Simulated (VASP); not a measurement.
Input of a VASP 6.6.1 run:

Contents of INCAR:

```
SYSTEM = BeCr3
ALGO = Normal
EDIFF = 1E-6
EDIFFG = -0.02
ENCUT = 600
GGA = PS
IBRION = 2
ISIF = 3
ISMEAR = -1
ISPIN = 2
LASPH = .TRUE.
LCHARG = .FALSE.
LDAU = .TRUE.
LDAUJ = 0 0
LDAUL = 2 -1
LDAUPRINT = 1
LDAUTYPE = 2
LDAUU = 6 0
LMAXMIX = 4
LORBIT = 11
LREAL = .FALSE.
LWAVE = .FALSE.
MAGMOM = 3 3 3 0
NELM = 150
NSW = 40
PREC = Accurate
SIGMA = 0.05
```

The input KPOINTS:

```
k-points
0
G
  6 6 6
  0 0 0
```

File POSCAR:

```
BeCr3
1.0
    3.5112140000      0.0000000000      0.0000000000
    0.0000000000      3.5112140000      0.0000000000
    0.0000000000      0.0000000000      3.5112140000
Cr Be
3 1
Direct
    0.5000000000      0.5000000000      0.0000000000
    0.5000000000      0.0000000000      0.5000000000
    0.0000000000      0.5000000000      0.5000000000
    0.0000000000      0.0000000000      0.0000000000
```

Potentials or basis: VASP PAW PBE potentials, release 64 (Cr_pv, Be).

Launch:

```console
$ cat potpaw_PBE.64/Cr_pv/POTCAR potpaw_PBE.64/Be/POTCAR > POTCAR
$ mpirun -np 1 vasp_std > vasp.out
```

Estimate the net moment.

13.98 μB per cell.

What does it give for the site moments?

Cr +4.26; Be -0.14 μB.

What does it give for the relaxed volume?

17.18 Å³/atom.

Predict the space group after relaxing (to 0.05 Å).

Pm-3m (No. 221).

Eigenvalues of the final occupation matrices:
```csv
site,spin,trace,eigenvalues
site 1 d,1,4.23,0.82 0.82 0.85 0.85 0.89
site 1 d,2,0.05,0.01 0.01 0.01 0.01 0.02
site 2 d,1,4.23,0.82 0.82 0.85 0.85 0.89
site 2 d,2,0.05,0.01 0.01 0.01 0.01 0.02
site 3 d,1,4.23,0.82 0.82 0.85 0.85 0.89
site 3 d,2,0.05,0.01 0.01 0.01 0.01 0.02
```

Caveat: the electronic state changed during the relaxation; the volume moved by over 15 % at a fixed basis, so the end points are rough; the bands computed are all filled at some k points, so no gap is given; the PAW data sets were made with another functional, which shifts forces and pressure a little; the U is typed as a test and isn't derived for this compound. The state reached can hang on the start; a lower one may exist.

The PBEsol+U cell relaxation behind this (4 atoms in its input) took 78 s (wall time) on one MPI rank of Intel Xeon 6975P-C (Granite Rapids). The host was shared, so the time is rough.

Follow-up:

The output of the VASP run above holds a warning:

```
Your highest band is occupied at some k-points! Unless you are
performing a calculation for an insulator or semiconductor, without
unoccupied bands, you have included TOO FEW BANDS!! Please increase
the parameter NBANDS in file INCAR to ensure that the highest band
is unoccupied at all k-points. It is always recommended to include
a few unoccupied bands to accelerate the convergence of
molecular-dynamics runs (even for insulators or semiconductors),
since the presence of unoccupied bands improves wavefunction
prediction and helps to suppress 'band-crossings'.
```

With 28 bands the highest one wasn't always empty. A run without an empty band can't tell whether further states should be occupied, and if they should, its results are off.

So the calculation was run again with this line in the INCAR, and nothing else changed:

```
NBANDS = 40
```

The warning no longer appears.

|  | first run | second run |
| --- | --- | --- |
| relaxed volume per atom (Å³) | 17.18 | 17.18 |
| size of the cell's net moment (μB) | 13.98 | 13.98 |

Here the values hardly move, which could only be known by checking.

Both runs used VASP 6.6.1, the later one in a build with local bug fixes. The second took 190 s on one core of an Intel Xeon Platinum 8375C, on a shared host.
